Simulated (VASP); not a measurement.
# Ni (Fm-3m) in VASP: notebook

One crystal, Ni, is run at these levels: PBE; tasks: single point.

Everything below comes from runs of VASP 6.6.1. Logs are shortened: lines on timing, memory, paths and dates and some standing lists are left out, and cuts for length are marked.

### 1 The structure

The structure is cubic, space group Fm-3m (No. 225). The conventional cell has a = 3.524 Å, b = 3.524 Å, c = 3.524 Å, α = 90.00°, β = 90.00°, γ = 90.00°. Around Ni (site symmetry m-3m) lie 12 Ni at 2.49 Å.

### 2 Single point, PBE, collinear spin, ferromagnetic start

The input, INCAR:

```
ALGO = Fast
EDIFF = 1E-7
ENCUT = 520
GGA = PE
ISIF = 2
ISMEAR = 0
ISPIN = 2
LASPH = T
LCHARG = F
LMAXMIX = 4
LORBIT = 11
LREAL = F
LWAVE = F
MAGMOM = 0.8
NELM = 120
PREC = Accurate
SIGMA = 0.1
```

The input, KPOINTS:

```
k-points
0
Gamma
  16 16 16
```

The input, POSCAR:

```
Ni
1.0
    0.0000000000      1.7619350000      1.7619350000
    1.7619350000      0.0000000000      1.7619350000
    1.7619350000      1.7619350000      0.0000000000
Ni
1
Direct
    0.0000000000      0.0000000000      0.0000000000
```

Potentials or basis: VASP PAW PBE potentials, release 64 (Ni).

On the command line:

```sh
cat potpaw_PBE.64/Ni/POTCAR > POTCAR
mpirun -np 1 vasp_std > vasp.out
```

OUTCAR:

```text
EDIFF = 1E-7
   ENCUT = 520
   GGA = PE
   ISIF = 2
   ISMEAR = 0
   ISPIN = 2
   LASPH = T
   LORBIT = 11
   LREAL = F
   NELM = 120
   PREC = Accurate

 ion  position               nearest neighbor table
   1  0.000  0.000  0.000-

  LATTYP: Found a face centered cubic cell.
 ALAT       =     3.5238700000

  Lattice vectors:

 A1 = (   0.0000000000,   1.7619350000,   1.7619350000)
 A2 = (   1.7619350000,   0.0000000000,   1.7619350000)
 A3 = (   1.7619350000,   1.7619350000,   0.0000000000)

Analysis of symmetry for initial positions (statically):
=====================================================================
 Subroutine PRICEL returns:
 Original cell was already a primitive cell.

 Routine SETGRP: Setting up the symmetry group for a
 face centered cubic supercell.

 Subroutine GETGRP returns: Found 48 space group operations
 (whereof 48 operations were pure point group operations)
 out of a pool of 48 trial point group operations.

The static configuration has the point symmetry O_h .

Analysis of symmetry for dynamics (positions and initial velocities):
=====================================================================
 Subroutine PRICEL returns:
 Original cell was already a primitive cell.

 Routine SETGRP: Setting up the symmetry group for a
 face centered cubic supercell.

 Subroutine GETGRP returns: Found 48 space group operations
 (whereof 48 operations were pure point group operations)
 out of a pool of 48 trial point group operations.

The dynamic configuration has the point symmetry O_h .

Analysis of structural, dynamic, and magnetic symmetry:
=====================================================================
 Subroutine PRICEL returns:
 Original cell was already a primitive cell.

 Routine SETGRP: Setting up the symmetry group for a
 face centered cubic supercell.

 Subroutine GETGRP returns: Found 48 space group operations
 (whereof 48 operations were pure point group operations)
 out of a pool of 48 trial point group operations.

The overall configuration has the point symmetry O_h .

 Subroutine INISYM returns: Found 48 space group operations
 (whereof 48 operations are pure point group operations),
 and found     1 'primitive' translations

----------------------------------------------------------------------------------------

                                     Primitive cell

  volume of cell :      10.9396

  direct lattice vectors                    reciprocal lattice vectors
     0.000000000  1.761935000  1.761935000    -0.283778914  0.283778914  0.283778914
     1.761935000  0.000000000  1.761935000     0.283778914 -0.283778914  0.283778914
     1.761935000  1.761935000  0.000000000     0.283778914  0.283778914 -0.283778914

  length of vectors
     2.491752373  2.491752373  2.491752373     0.491519496  0.491519496  0.491519496

  position of ions in fractional coordinates (direct lattice)
     0.000000000  0.000000000  0.000000000

  ion indices of the primitive-cell ions
   primitive index   ion index
                 1           1

----------------------------------------------------------------------------------------

 KPOINTS: k-points

Automatic generation of k-mesh.
 Grid dimensions read from file:
 generate k-points for:   16   16   16

 Generating k-lattice:

  Cartesian coordinates                     Fractional coordinates (reciprocal lattice)
    -0.017736182  0.017736182  0.017736182     0.062500000  0.000000000  0.000000000
     0.017736182 -0.017736182  0.017736182     0.000000000  0.062500000  0.000000000
     0.017736182  0.017736182 -0.017736182     0.000000000  0.000000000  0.062500000

  Length of vectors
     0.030719969  0.030719969  0.030719969

  Shift w.r.t. Gamma in fractional coordinates (k-lattice)
     0.000000000  0.000000000  0.000000000

 Subroutine IBZKPT returns following result:
 ===========================================

 Found    145 irreducible k-points:

 Following reciprocal coordinates:
            Coordinates               Weight
  0.000000  0.000000  0.000000      1.000000
  0.062500  0.000000  0.000000      8.000000
  0.125000  0.000000  0.000000      8.000000
  0.187500  0.000000  0.000000      8.000000
  0.250000  0.000000  0.000000      8.000000
  0.312500  0.000000  0.000000      8.000000
[... 16 lines left out ...]
 -0.125000  0.062500  0.000000     24.000000
 -0.062500  0.062500  0.000000     12.000000
 [... further k-points ...]
   k-points           NKPTS =    145   k-points in BZ     NKDIM =    145   number of bands    NBANDS=      9
   number of dos      NEDOS =    301   number of ions     NIONS =      1
   total plane-waves  NPLWV =   8000
   dimension x,y,z NGX =    20 NGY =   20 NGZ =   20
   dimension x,y,z NGXF=    40 NGYF=   40 NGZF=   40
   ions per type =               1
   NGX,Y,Z   is equivalent  to a cutoff of  13.34, 13.34, 13.34 a.u.
   NGXF,Y,Z  is equivalent  to a cutoff of  26.69, 26.69, 26.69 a.u.
 SYSTEM =  unknown system
   PREC   = accura    normal or accurate (medium, high low for compatibility)
   ISTART =      0    job   : 0-new  1-cont  2-samecut
   ICHARG =      2    charge: 1-file 2-atom 10-const
   ISPIN  =      2    spin polarized calculation?
   LNONCOLLINEAR =      F non collinear calculations
   LSORBIT =      F    spin-orbit coupling
   LASPH  =      T    aspherical Exc in radial PAW
   ENCUT  =  520.0 eV  38.22 Ry    6.18 a.u.   4.63  4.63  4.63*2*pi/ulx,y,z
   NELM   =    120;   NELMIN=  2; NELMDL= -5     # of ELM steps
   EDIFF  = 0.1E-06   stopping-criterion for ELM
   LREAL  =      F    real-space projection
   EDIFFG = 0.1E-05   stopping-criterion for IOM
   NSW    =      0    number of steps for IOM
   IBRION =     -1    ionic relax: 0-MD 1-quasi-New 2-CG
   NFREE  =      0    steps in history (QN), initial steepest desc. (CG)
   ISIF   =      2    stress and relaxation
   ISYM   =      2    0-nonsym 1-usesym 2-fastsym
   POTIM  = 0.5000    time-step for ionic-motion
   TEBEG  =    0.0;   TEEND  =   0.0 temperature during run
   PSTRESS=    0.0 pullay stress
   NELECT =      10.0000    total number of electrons
   NUPDOWN=      -1.0000    fix difference up-down
   EMIN   =  10.00;   EMAX   =-10.00  energy-range for DOS
   EFERMI =   0.00;   METHOD = LEGACY
   ISMEAR =     0;   SIGMA  =   0.10  broadening in eV -4-tet -1-fermi 0-gaus
   EFERMI_NEDOS =   21; number of points for ismear=-14 and -15
   IALGO  =     68    algorithm
   IMIX   =      4    mixing-type and parameters
     AMIX     =   0.40;   BMIX     =  1.00
     AMIX_MAG =   1.60;   BMIX_MAG =  1.00
  volume/ion in A,a.u.               =      10.94        73.82
  Fermi-wavevector in a.u.,A,eV,Ry     =   1.588821  3.002436 34.345893  2.524352
  Thomas-Fermi vector in A             =   2.687765
   LORBIT       =     11    0 simple, 1 ext, 2 COOP (PROOUT), +10 PAW based schemes
   GGA     = PE    functional components
   LHFCALC =     F    Hartree Fock is set to
   AEXX    =    0.0000 exact exchange contribution
   IVDW    =     0    specifies the selected vdW correction
   LEPSILON=     F    determine dielectric tensor
   LRPA    =     F    only Hartree local field effects (RPA)
 spin polarized calculation
 RMM-DIIS sequential band-by-band and
 Gauss-broadening in eV      SIGMA  =   0.10
  energy-cutoff  :      520.00
  volume of cell :       10.94
 maximum number of plane-waves:       306
   NGX =  9   NGY =  9   NGZ =  9

 number of electron      10.0000010 magnetization       0.5962116

 Free energy of the ion-electron system (eV)
  ---------------------------------------------------
  ext. energy  EPLUGINS =         0.00000000
  ---------------------------------------------------
  free energy    TOTEN  =        -5.47461238 eV

  energy without entropy =       -5.46612613  energy(sigma->0) =       -5.47036926

 E-fermi :   9.3037     XC(G=0): -13.2228

 val. band max:        9.2939055869   @ k =   0.3750   0.3125   0.0000
 cond. band min:       9.3061222521   @ k =   0.3750   0.1875   0.0000
 fundamental gap:      0.0122166652
 Fermi energy:         9.3036683305

 spin component 1

 k-point     1 :       0.0000    0.0000    0.0000
  band No.  band energies     occupation
      1       0.3283      1.00000
      2       6.8974      1.00000
      3       6.8974      1.00000
      4       6.8974      1.00000
      5       8.0678      1.00000
      6       8.0678      1.00000
      7      32.9753      0.00000
      8      36.7964      0.00000
      9      36.7964      0.00000

 k-point     2 :       0.0625    0.0000    0.0000
  band No.  band energies     occupation
      1       0.4805      1.00000
      2       6.8585      1.00000
      3       6.9312      1.00000
      4       6.9312      1.00000
      5       8.0534      1.00000
      6       8.0534      1.00000
      7      32.4529      0.00000
      8      35.0183      0.00000
      9      36.4320      0.00000
[... 253 lines left out ...]
 k-point    24 :      -0.0625    0.0625    0.0000
  band No.  band energies     occupation
      1       0.7315      1.00000
      2       6.7873      1.00000
      3       6.9796      1.00000
      4       6.9981      1.00000
      5       7.9849      1.00000
      6       8.0823      1.00000
      7      31.6028      0.00000
      8      33.2250      0.00000
      9      35.5424      0.00000

 [... further k-points ...]

 spin component 2

 k-point     1 :       0.0000    0.0000    0.0000
  band No.  band energies     occupation
      1       0.2906      1.00000
      2       7.6210      1.00000
      3       7.6210      1.00000
      4       7.6210      1.00000
      5       8.6202      1.00000
      6       8.6202      1.00000
      7      32.8135      0.00000
      8      36.7740      0.00000
      9      36.7740      0.00000

 k-point     2 :       0.0625    0.0000    0.0000
  band No.  band energies     occupation
      1       0.4430      1.00000
      2       7.5769      1.00000
      3       7.6561      1.00000
      4       7.6561      1.00000
      5       8.6051      1.00000
      6       8.6051      1.00000
      7      32.3464      0.00000
      8      34.9928      0.00000
      9      36.4365      0.00000
[... 253 lines left out ...]
 k-point    24 :      -0.0625    0.0625    0.0000
  band No.  band energies     occupation
      1       0.6944      1.00000
      2       7.4981      1.00000
      3       7.7076      1.00000
      4       7.7216      1.00000
      5       8.5324      1.00000
      6       8.6374      1.00000
      7      31.5595      0.00000
      8      33.2425      0.00000
      9      35.5054      0.00000

 [... further k-points ...]

------------------------ aborting loop because EDIFF is reached ----------------------------------------

  FORCE on cell =-STRESS in cart. coord.  units (eV):
  Direction    XX          YY          ZZ          XY          YZ          ZX
  --------------------------------------------------------------------------------------
  -------------------------------------------------------------------------------------
  Total       -0.0789253     -0.0789253     -0.0789253      0.0000000      0.0000000      0.0000000
  in kB      -11.5591875    -11.5591875    -11.5591875      0.0000000      0.0000000      0.0000000
  external PRESSURE =     -11.5591875 kB  Pullay stress =       0.0000000 kB

 VOLUME and BASIS-vectors are now :
 -----------------------------------------------------------------------------
  energy-cutoff  :      520.00
  volume of cell :       10.94
      direct lattice vectors                 reciprocal lattice vectors
     0.000000000  1.761935000  1.761935000    -0.283778914  0.283778914  0.283778914
     1.761935000  0.000000000  1.761935000     0.283778914 -0.283778914  0.283778914
     1.761935000  1.761935000  0.000000000     0.283778914  0.283778914 -0.283778914

 POSITION                                       TOTAL-FORCE (eV/Angst)
 -----------------------------------------------------------------------------------
      0.00000      0.00000      0.00000        -0.000000      0.000000      0.000000
 -----------------------------------------------------------------------------------
    total drift:                                0.000000     -0.000000      0.000000

  FREE ENERGIE OF THE ION-ELECTRON SYSTEM (eV)
  ---------------------------------------------------
  free  energy   TOTEN  =        -5.4746123824 eV

  energy  without entropy=       -5.4661261294  energy(sigma->0) =       -5.47036926

 total charge

# of ion       s       p       d       tot
------------------------------------------
    1        0.494   0.492   8.314   9.301

 magnetization (x)

# of ion       s       p       d       tot
------------------------------------------
    1       -0.007  -0.025   0.640   0.609
```

It took 29 s on 1 thread of Intel Xeon Platinum 8259CL at 2.50GHz (Skylake/Cascade Lake), shared host; peak memory 0.15 GiB.

What came out:

```
Free energy                                           : -5.4746 eV
Pressure                                              : -1.2 GPa
Band gap on the k mesh                                : none (metal or under the smearing width)
Net moment                                            : 0.60 μB per cell
Site moments                                          : Ni +0.61 μB
Valence electrons inside the program's atomic spheres : Ni 9.30
```

[end of part 1 of 2]

The «fundamental gap» in VASP's log is the distance between the sampled levels on either side of the Fermi energy, which even a metal has on a finite mesh.
